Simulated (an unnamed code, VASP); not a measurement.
**SnSe2 in two plane-wave programs**

Aim: how closely do two programs agree when they are given the same cell, functional and k mesh? The cell is taken from a series of runs on this material, whose earlier steps may have relaxed, scaled, displaced or heated it; both programs get it as it stands.

Program: the unnamed code. Level of theory: plane waves, with VASP 6.6.1 beside it; PBE. Results are calculated unless marked as measured.

## Step 1: The structure

The cell holds 3 atoms: 1 Sn and 2 Se. Cell: a = 3.946 Å, b = 3.946 Å, c = 30.460 Å, α = 90.0°, β = 90.0°, γ = 120.0°. Vacuum lies along c.

## Step 2: VASP: zone-centre phonons, PBE

Second derivatives magnify differences that forces hide, and they need a tight electronic threshold.

Lines of VASP's logs that name or quote its potential files are left out.

INCAR

```
SYSTEM = SnSe2
PREC = Accurate
ENCUT = 500
EDIFF = 1E-08
NELM = 120
ISMEAR = 0
SIGMA = 0.1
LREAL = .FALSE.
ALGO = Normal
GGA = PE
NBANDS = 19
LORBIT = 11
LWAVE = .FALSE.
LCHARG = .FALSE.
ISIF = 2
LDIPOL = .TRUE.
IDIPOL = 3
DIPOL = 0.5 0.5 0.328
LVHAR = .TRUE.
IBRION = 8
LASPH = .TRUE.
GGA_COMPAT = .FALSE.
EFERMI = MIDGAP
NELMDL = -8
KPAR = 2
```

POSCAR

```
SnSe2
1.0
    3.9459626867      0.0000000000      0.0000000000
   -1.9729813433      3.4173039291      0.0000000000
    0.0000000000      0.0000000000     30.4600000000
Sn Se
1 2
Direct
    0.3333333333      0.6666666667      0.3282994091
    0.6666666667      0.3333333333      0.3845473350
    0.6666666667      0.3333333333      0.2720514831
```

KPOINTS

```
Automatic mesh
0
Gamma
12 12 1
0 0 0
```

PAW data sets: Sn_d and Se (PBE family, release 64).

On the command line:

```console
> mpirun -np 2 vasp_std
```

Numbers of over 12 decimals in the logs are rounded to 6 here.

Output:

```text
[banner, memory and clock lines left out]
running    2 mpi-ranks, on    1 nodes
 distrk:  each k-point on    1 cores,    2 groups
 distr:  one band on    1 cores,    1 groups

 POSCAR found type information on POSCAR SnSe
 POSCAR found :  2 types and       3 ions
 LDA part: xc-table for (Slater+PW92), standard interpolation
 POSCAR, INCAR and KPOINTS ok, starting setup
 FFT: planning ... GRIDC
 FFT: planning ... GRID_SOFT
 FFT: planning ... GRID
 WAVECAR not read
 entering main loop
       N       E                     dE             d eps       ncg     rms          rms(c)
DAV:   1     0.170810617890E+03    0.17081E+03   -0.99440E+03   874   0.965E+02
DAV:   2     0.103927641867E+02   -0.16042E+03   -0.15735E+03   981   0.208E+02
DAV:   3    -0.107087727420E+02   -0.21102E+02   -0.20828E+02   909   0.846E+01
DAV:   4    -0.113544265765E+02   -0.64565E+00   -0.64456E+00   935   0.183E+01
DAV:   5    -0.113671611093E+02   -0.12735E-01   -0.12734E-01  1028   0.275E+00
DAV:   6    -0.113673817557E+02   -0.22065E-03   -0.22065E-03   955   0.306E-01
DAV:   7    -0.113673939372E+02   -0.12181E-04   -0.12182E-04  1064   0.586E-02
DAV:   8    -0.113673940320E+02   -0.94848E-07   -0.94515E-07   976   0.536E-03    0.417E+00
DAV:   9    -0.109920499898E+02    0.37534E+00   -0.94089E-01  1003   0.835E+00    0.267E+00
DAV:  10    -0.109778004183E+02    0.14250E-01   -0.22044E-01   810   0.253E+00    0.705E-01
DAV:  11    -0.109759418944E+02    0.18585E-02   -0.20808E-02   842   0.127E+00    0.296E-01
DAV:  12    -0.109765259910E+02   -0.58410E-03   -0.26854E-03   764   0.361E-01    0.909E-02
DAV:  13    -0.109765375908E+02   -0.11600E-04   -0.15581E-04  1057   0.925E-02    0.396E-02
DAV:  14    -0.109766226212E+02   -0.85030E-04   -0.79072E-05   785   0.512E-02    0.110E-02
[...]
DAV:  19    -0.109766805246E+02   -0.10317E-04   -0.32981E-07   755   0.136E-03    0.436E-04
DAV:  20    -0.109766867448E+02   -0.62202E-05   -0.22657E-07   688   0.113E-03    0.428E-04
DAV:  21    -0.109766877763E+02   -0.10315E-05   -0.18060E-08   794   0.443E-04    0.153E-04
DAV:  22    -0.109766882858E+02   -0.50951E-06   -0.45945E-09   686   0.219E-04    0.677E-05
DAV:  23    -0.109766885272E+02   -0.24136E-06   -0.26850E-09   759   0.239E-04    0.551E-05
DAV:  24    -0.109766885650E+02   -0.37815E-07    0.17431E-09   699   0.105E-04    0.131E-05
DAV:  25    -0.109766885833E+02   -0.18365E-07    0.17293E-09   661   0.582E-05    0.133E-05
DAV:  26    -0.109766885867E+02   -0.34006E-08    0.19466E-09   538   0.260E-05
   1 F= -.10976689E+02 E0= -.10975151E+02  d E =-.307449E-02
 Linear response reoptimize wavefunctions to high precision
DAV:   1    -0.109766885892E+02   -0.24838E-08    0.19686E-09   616   0.182E-05
DAV:   2    -0.109766885892E+02    0.54570E-11    0.19934E-09   502   0.850E-06
DAV:   3    -0.109766885893E+02   -0.61846E-10    0.19877E-09   457   0.567E-06
 Linear response DOF=           4
 Linear response progress:
  Degree of freedom:   1/  4
       N       E                     dE             d eps       ncg     rms          rms(c)
RMM:   1    -0.209374241076E+00   -0.20937E+00    0.62604E-01  3307   0.129E+01
RMM:   2    -0.214439641412E+00   -0.50654E-02   -0.14704E-02  4964   0.892E-01    0.727E-02
RMM:   3    -0.214266162092E+00    0.17348E-03   -0.14017E-03  5354   0.249E-01    0.371E-02
RMM:   4    -0.213974445899E+00    0.29172E-03   -0.13371E-04  5478   0.836E-02    0.198E-02
RMM:   5    -0.213796875515E+00    0.17757E-03   -0.24592E-05  5308   0.355E-02    0.524E-03
RMM:   6    -0.213784782226E+00    0.12093E-04   -0.30152E-06  5898   0.141E-02    0.233E-03
RMM:   7    -0.213795493764E+00   -0.10712E-04   -0.67413E-07  5744   0.583E-03    0.425E-04
RMM:   8    -0.213795240188E+00    0.25358E-06    0.20897E-07  6107   0.240E-03    0.245E-04
RMM:   9    -0.213797046680E+00   -0.18065E-05    0.49799E-07  5817   0.106E-03    0.632E-05
RMM:  10    -0.213797593127E+00   -0.54645E-06    0.14027E-07  6235   0.484E-04    0.301E-05
RMM:  11    -0.213797764409E+00   -0.17128E-06    0.13930E-07  6172   0.230E-04    0.156E-05
RMM:  12    -0.213797819240E+00   -0.54832E-07    0.63329E-08  6271   0.112E-04    0.710E-06
RMM:  13    -0.213797870756E+00   -0.51516E-07    0.31419E-08  6007   0.569E-05    0.202E-06
RMM:  14    -0.213797860379E+00    0.10377E-07    0.18635E-08  6071   0.298E-05    0.102E-06
RMM:  15    -0.213797862840E+00   -0.24606E-08    0.13243E-08  4739   0.159E-05    0.384E-07
 first order change of Fermi-energy  -0.12925E-04
 force on displaced ion       1 direction 1 :  -3.364  -0.000   0.000
 Linear response progress:
  Degree of freedom:   2/  4
       N       E                     dE             d eps       ncg     rms          rms(c)
RMM:   1    -0.258472789342E+00   -0.25847E+00    0.10974E+00   974   0.136E+01
RMM:   2    -0.264951166452E+00   -0.64784E-02   -0.33761E-02  1393   0.125E+00    0.552E-01
RMM:   3    -0.247114606060E+00    0.17837E-01   -0.66015E-02  1473   0.818E-01    0.545E-01
RMM:   4    -0.230117810150E+00    0.16997E-01   -0.95340E-03  1415   0.372E-01    0.121E-01
RMM:   5    -0.228582764813E+00    0.15350E-02   -0.37925E-03  1410   0.241E-01    0.519E-02
RMM:   6    -0.228638535571E+00   -0.55771E-04   -0.31645E-04  1479   0.694E-02    0.411E-02
RMM:   7    -0.228464033645E+00    0.17450E-03   -0.11869E-04  1348   0.479E-02    0.129E-02
RMM:   8    -0.228464992888E+00   -0.95924E-06   -0.22941E-05  1470   0.183E-02    0.421E-03
RMM:   9    -0.228511211221E+00   -0.46218E-04   -0.11967E-05  1355   0.102E-02    0.230E-03
RMM:  10    -0.228528028201E+00   -0.16817E-04   -0.43639E-06  1415   0.517E-03    0.109E-03
RMM:  11    -0.228546820630E+00   -0.18792E-04   -0.30497E-06  1414   0.379E-03    0.714E-04
RMM:  12    -0.228550067856E+00   -0.32472E-05   -0.81987E-07  1433   0.196E-03    0.572E-04
RMM:  13    -0.228552557839E+00   -0.24900E-05   -0.95592E-07  1440   0.168E-03    0.179E-04
RMM:  14    -0.228551801781E+00    0.75606E-06   -0.34499E-08  1497   0.640E-04    0.167E-04
RMM:  15    -0.228550621553E+00    0.11802E-05   -0.22345E-07  1466   0.582E-04    0.690E-05
RMM:  16    -0.228550175902E+00    0.44565E-06    0.16700E-08  1553   0.143E-04    0.483E-05
RMM:  17    -0.228548592698E+00    0.15832E-05   -0.68773E-08  1406   0.192E-04    0.248E-05
RMM:  18    -0.228548389819E+00    0.20288E-06   -0.52060E-08  1502   0.548E-05    0.210E-05
RMM:  19    -0.228548145741E+00    0.24408E-06    0.13317E-08  1406   0.579E-05    0.118E-05
RMM:  20    -0.228548144580E+00    0.11610E-08    0.25880E-08  1499   0.154E-05    0.806E-06
 first order change of Fermi-energy   0.35971E+00
 force on displaced ion       1 direction 3 :  -0.000   0.000  -6.191
 Linear response progress:
  Degree of freedom:   3/  4
       N       E                     dE             d eps       ncg     rms          rms(c)
RMM:   1    -0.792886068100E-01   -0.79289E-01    0.63073E-02  6452   0.131E+00
RMM:   2    -0.792874348001E-01    0.11720E-05   -0.22821E-03  4783   0.249E-01    0.100E-01
RMM:   3    -0.794943294947E-01   -0.20689E-03   -0.18602E-04  5293   0.750E-02    0.511E-02
RMM:   4    -0.798454580409E-01   -0.35113E-03   -0.78110E-05  5376   0.492E-02    0.786E-03
RMM:   5    -0.798684352704E-01   -0.22977E-04   -0.68108E-06  5686   0.172E-02    0.277E-03
RMM:   6    -0.798703882803E-01   -0.19530E-05   -0.54001E-07  5884   0.381E-03    0.146E-03
RMM:   7    -0.798776139532E-01   -0.72257E-05   -0.28770E-08  5549   0.156E-03    0.315E-04
RMM:   8    -0.798800696021E-01   -0.24556E-05    0.17825E-07  5909   0.502E-04    0.989E-05
RMM:   9    -0.798798392305E-01    0.23037E-06    0.22187E-07  5903   0.185E-04    0.278E-05
RMM:  10    -0.798798700057E-01   -0.30775E-07   -0.78027E-08  6300   0.598E-05    0.148E-05
RMM:  11    -0.798800081208E-01   -0.13812E-06   -0.34377E-08  5890   0.244E-05    0.645E-06
RMM:  12    -0.798800389812E-01   -0.30860E-07    0.35185E-09  5587   0.126E-05    0.201E-06
RMM:  13    -0.798800346095E-01    0.43717E-08   -0.24384E-09  5696   0.387E-06    0.795E-07
 first order change of Fermi-energy  -0.19377E-04
 force on displaced ion       2 direction 1 :   0.605  -0.000  -0.000
 Linear response progress:
  Degree of freedom:   4/  4
       N       E                     dE             d eps       ncg     rms          rms(c)
RMM:   1    -0.126383919309E+00   -0.12638E+00    0.11780E-02  1710   0.159E+00
RMM:   2    -0.108100035699E+00    0.18284E-01   -0.98582E-03  1420   0.498E-01    0.201E-01
RMM:   3    -0.106659427796E+00    0.14406E-02   -0.78812E-03  1346   0.297E-01    0.180E-01
RMM:   4    -0.104855127979E+00    0.18043E-02   -0.10856E-03  1301   0.134E-01    0.422E-02
RMM:   5    -0.104866338098E+00   -0.11210E-04   -0.15259E-04  1402   0.547E-02    0.182E-02
RMM:   6    -0.104973243065E+00   -0.10690E-03   -0.23359E-05  1437   0.224E-02    0.922E-03
RMM:   7    -0.105078298615E+00   -0.10506E-03   -0.63521E-06  1356   0.106E-02    0.230E-03
RMM:   8    -0.105115596698E+00   -0.37298E-04   -0.11833E-06  1373   0.437E-03    0.111E-03
RMM:   9    -0.105155403783E+00   -0.39807E-04   -0.13881E-06  1384   0.314E-03    0.636E-04
RMM:  10    -0.105178125429E+00   -0.22722E-04   -0.11264E-06  1376   0.223E-03    0.375E-04
RMM:  11    -0.105185338959E+00   -0.72135E-05   -0.17018E-07  1464   0.102E-03    0.181E-04
RMM:  12    -0.105187794303E+00   -0.24553E-05   -0.18118E-07  1348   0.997E-04    0.840E-05
RMM:  13    -0.105187287755E+00    0.50655E-06   -0.46337E-07  1554   0.395E-04    0.637E-05
RMM:  14    -0.105186333767E+00    0.95399E-06   -0.15969E-07  1428   0.346E-04    0.377E-05
RMM:  15    -0.105185276074E+00    0.10577E-05    0.23956E-07  1457   0.148E-04    0.189E-05
RMM:  16    -0.105184556261E+00    0.71981E-06   -0.40026E-09  1433   0.920E-05    0.874E-06
RMM:  17    -0.105184220197E+00    0.33606E-06    0.43500E-09  1421   0.439E-05    0.447E-06
RMM:  18    -0.105184098774E+00    0.12142E-06   -0.13345E-08  1401   0.265E-05    0.270E-06
RMM:  19    -0.105184091595E+00    0.71789E-08   -0.87224E-09  1436   0.129E-05    0.153E-06
 first order change of Fermi-energy  -0.92308E-01
 force on displaced ion       2 direction 3 :  -0.000  -0.000  -9.548
 Linear response finished
```

Hardware: 2 MPI ranks of Intel Xeon Platinum 8259CL at 2.50GHz (Skylake/Cascade Lake), shared host.

OUTCAR, selected parts (step 2):

```text
ion  position               nearest neighbor table
   1  0.333  0.667  0.328-   2 2.85   2 2.85   2 2.85   3 2.85   3 2.85   3 2.85
   2  0.667  0.333  0.385-   1 2.85   1 2.85   1 2.85
   3  0.667  0.333  0.272-   1 2.85   1 2.85   1 2.85

  LATTYP: Found a hexagonal cell.
 ALAT       =     3.9459626867
 C/A-ratio  =     7.7192823193

 Subroutine GETGRP returns: Found 12 space group operations
 (whereof  6 operations were pure point group operations)

The static configuration has the point symmetry C_3v.
 The point group associated with its full space group is D_3h.

 Found     19 irreducible k-points:

   k-points           NKPTS =     19   k-points in BZ     NKDIM =     19   number of bands    NBANDS=     19

   dimension x,y,z NGX =    30 NGY =   30 NGZ =  224
   dimension x,y,z NGXF=    60 NGYF=   60 NGZF=  448

   ENCUT  =  500.0 eV  36.75 Ry    6.06 a.u.   7.19  7.19 55.54*2*pi/ulx,y,z

   NELECT =      26.0000    total number of electrons

 k-points in reciprocal lattice and weights: Automatic mesh
   0.00000000  0.00000000  0.00000000       0.007
   0.08333333 -0.00000000  0.00000000       0.042
   0.16666667 -0.00000000  0.00000000       0.042
   0.25000000 -0.00000000  0.00000000       0.042
   0.33333333 -0.00000000  0.00000000       0.042
   0.41666667 -0.00000000  0.00000000       0.042
   0.50000000 -0.00000000  0.00000000       0.021
   0.08333333  0.08333333  0.00000000       0.042
   0.16666667  0.08333333  0.00000000       0.083
[...]
0.33333333  0.25000000  0.00000000       0.083
   0.33333333  0.33333333  0.00000000       0.014

 dipolmoment           0.000000      0.000000     -0.000000 electrons x Angstroem

 average (electrostatic) potential at core
       1-111.2075       2 -61.6202       3 -61.6202

  Total       -2.5081822     -2.5081822      0.0279095     -0.0000000     -0.0000000     -0.0000000
  in kB       -9.7837014     -9.7837014      0.1088670     -0.0000000     -0.0000000     -0.0000000
  external PRESSURE =      -6.4861786 kB  Pullay stress =       0.0000000 kB

  energy-cutoff  :      500.00
  volume of cell :      410.74
      direct lattice vectors                 reciprocal lattice vectors
     3.945962687  0.000000000  0.000000000     0.253423582  0.146314174  0.000000000
    -1.972981343  3.417303929  0.000000000     0.000000000  0.292628347  0.000000000
     0.000000000  0.000000000 30.460000000     0.000000000  0.000000000  0.032829941

 POSITION                                       TOTAL-FORCE (eV/Angst)
 -----------------------------------------------------------------------------------
     -0.00000      2.27820     10.00000        -0.000000      0.000000      0.000000
      1.97298      1.13910     11.71331         0.000000     -0.000000      0.011907
      1.97298      1.13910      8.28669         0.000000     -0.000000     -0.011907
 -----------------------------------------------------------------------------------
    total drift:                                0.000000      0.000000      0.000094

 Eigenvectors and eigenvalues of the dynamical matrix
 ----------------------------------------------------

   1 f  =    6.245616 THz    39.242360 2PiTHz  208.331311 cm-1    25.829779 meV
             X         Y         Z           dx          dy          dz
     -0.000000  2.278203 10.000000     0.000000   -0.000000   -0.597956
      1.972981  1.139101 11.713312    -0.000000    0.000000    0.566767
      1.972981  1.139101  8.286688    -0.000000    0.000000    0.566767

   2 f  =    5.891683 THz    37.018535 2PiTHz  196.525387 cm-1    24.366032 meV
             X         Y         Z           dx          dy          dz
     -0.000000  2.278203 10.000000     0.000000   -0.000000    0.000000
      1.972981  1.139101 11.713312    -0.000000   -0.000000    0.707107
      1.972981  1.139101  8.286688    -0.000000   -0.000000   -0.707107

   3 f  =    3.474804 THz    21.832838 2PiTHz  115.906990 cm-1    14.370629 meV
             X         Y         Z           dx          dy          dz
     -0.000000  2.278203 10.000000    -0.362166   -0.665164   -0.000000
      1.972981  1.139101 11.713312     0.220795    0.405519   -0.000000
      1.972981  1.139101  8.286688     0.220795    0.405519   -0.000000

   4 f  =    3.474804 THz    21.832838 2PiTHz  115.906990 cm-1    14.370629 meV
             X         Y         Z           dx          dy          dz
     -0.000000  2.278203 10.000000    -0.665164    0.362166    0.000000
      1.972981  1.139101 11.713312     0.405519   -0.220795    0.000000
      1.972981  1.139101  8.286688     0.405519   -0.220795   -0.000000

   5 f/i=    0.009609 THz     0.060377 2PiTHz    0.320529 cm-1     0.039741 meV
             X         Y         Z           dx          dy          dz
     -0.000000  2.278203 10.000000    -0.619044    0.207793    0.000000
      1.972981  1.139101 11.713312    -0.507702    0.170419    0.000000
      1.972981  1.139101  8.286688    -0.507702    0.170419    0.000000

   6 f/i=    0.009609 THz     0.060377 2PiTHz    0.320529 cm-1     0.039741 meV
             X         Y         Z           dx          dy          dz
     -0.000000  2.278203 10.000000     0.207793    0.619044   -0.000000
      1.972981  1.139101 11.713312     0.170419    0.507702   -0.000000
      1.972981  1.139101  8.286688     0.170419    0.507702   -0.000000

   7 f/i=    1.367554 THz     8.592597 2PiTHz   45.616703 cm-1     5.655748 meV
             X         Y         Z           dx          dy          dz
     -0.000000  2.278203 10.000000    -0.000000   -0.000000   -0.801529
      1.972981  1.139101 11.713312    -0.000000   -0.000000   -0.422819
      1.972981  1.139101  8.286688    -0.000000   -0.000000   -0.422819

   8 f/i=    2.982339 THz    18.738589 2PiTHz   99.480123 cm-1    12.333958 meV
             X         Y         Z           dx          dy          dz
     -0.000000  2.278203 10.000000    -0.000000   -0.000000    0.000000
      1.972981  1.139101 11.713312    -0.621021    0.338132    0.000000
      1.972981  1.139101  8.286688     0.621021   -0.338132   -0.000000

   9 f/i=    2.982339 THz    18.738589 2PiTHz   99.480123 cm-1    12.333958 meV
             X         Y         Z           dx          dy          dz
     -0.000000  2.278203 10.000000     0.000000    0.000000   -0.000000
      1.972981  1.139101 11.713312     0.338132    0.621021   -0.000000
      1.972981  1.139101  8.286688    -0.338132   -0.621021   -0.000000

 ELASTIC MODULI CONTR FROM IONIC RELAXATION (kBar)
 Direction    XX          YY          ZZ          XY          YZ          ZX
 --------------------------------------------------------------------------------
 XX         -18.0938    -17.8014    -80.4219     -0.0000      0.0000      0.0000
 YY         -17.8014    -18.0938    -80.4219     -0.0000     -0.0000      0.0000
 ZZ         -80.4219    -80.4219   -360.3647     -0.0000     -0.0000      0.0000
 XY          -0.0000     -0.0000     -0.0000     -0.1462      0.0000     -0.0000
 YZ           0.0000     -0.0000     -0.0000      0.0000      0.0000      0.0000
 ZX           0.0000      0.0000      0.0000     -0.0000      0.0000      0.0000
 --------------------------------------------------------------------------------

 vacuum level on the upper side and lower side of the slab         1.959         1.959
```

The gap is read on the k-mesh alone, so it is an upper bound where the band edges lie off the mesh. Energies printed during the response cycles are not total energies of the cell. The gap is under twice the smearing width, so the edge states are partly filled and the run can't tell a small gap from a semimetal.

## Rerun: the dipole correction in a response run

The input of VASP's phonon run in step 2 combines linear response (IBRION = 8) with the dipole correction (LDIPOL). VASP doesn't warn of that, but in this version the combination can spoil the modes that move atoms along the normal. The modes show it: a free slab can be moved in any direction at no cost, so three of them must be zero, yet only two lie within 10 cm⁻¹ of zero.

The rerun leaves the dipole correction out. Changes to INCAR:

```diff
-LDIPOL = .TRUE.
-IDIPOL = 3
-DIPOL = 0.5 0.5 0.328
-LVHAR = .TRUE.
-KPAR = 2
+KPAR = 8
```

KPAR shares the k points among the ranks. The runs side by side:

| run | LDIPOL |
| --- | --- |
| first run | on |
| rerun | off |
| finite displacements | on |

The modes in cm⁻¹, with imaginary ones negative and each column sorted, so that a row need not be the same vibration throughout:

| no. | first run | rerun | finite displacements |
| --- | --- | --- | --- |
| 1 | -99.5 | -99.5 | -99.6 |
| 2 | -99.5 | -99.5 | -99.6 |
| 3 | -45.6 | -0.3 | -0.2 |
| 4 | -0.3 | -0.3 | -0.2 |
| 5 | -0.3 | 0.0 | 0.0 |
| 6 | 115.9 | 115.9 | 115.7 |
| 7 | 115.9 | 115.9 | 115.7 |
| 8 | 196.5 | 196.4 | 196.4 |
| 9 | 208.3 | 213.0 | 213.1 |

Finite displacements (IBRION = 6) are an independent check, and do work with the dipole correction. Row by row, the rerun and that check differ by at most 0.2 cm⁻¹. The first run was on 2 MPI ranks of Intel Xeon Platinum 8259CL at 2.50GHz (Skylake/Cascade Lake), shared host. The new runs used another build of VASP 6.6.1, on 8 MPI ranks of AMD EPYC (Zen 3) in a virtual machine, shared host.

Row by row, the first run and the rerun differ most at no. 3 (-45.6 against -0.3 cm⁻¹). These values supersede the first ones. Other numbers and conclusions above still rest on the first settings, and may be off too.

(Part 1 of 2 ends here.)

[Lines on the potential files, build, host, timing and source positions are cut from VASP's logs without a mark.]

[Logs are printed without paths, hosts, clocks, repeated set-up lines and the standing remarks that a program may print on its own settings, such as how far it seeks lower states.]

[Hosts, paths, dates, database ids (printed as entryN), source tags and the programs' standing remarks are cut or masked in the printed files.]

[VASP runs that did not converge can be left out without a line of their own.]
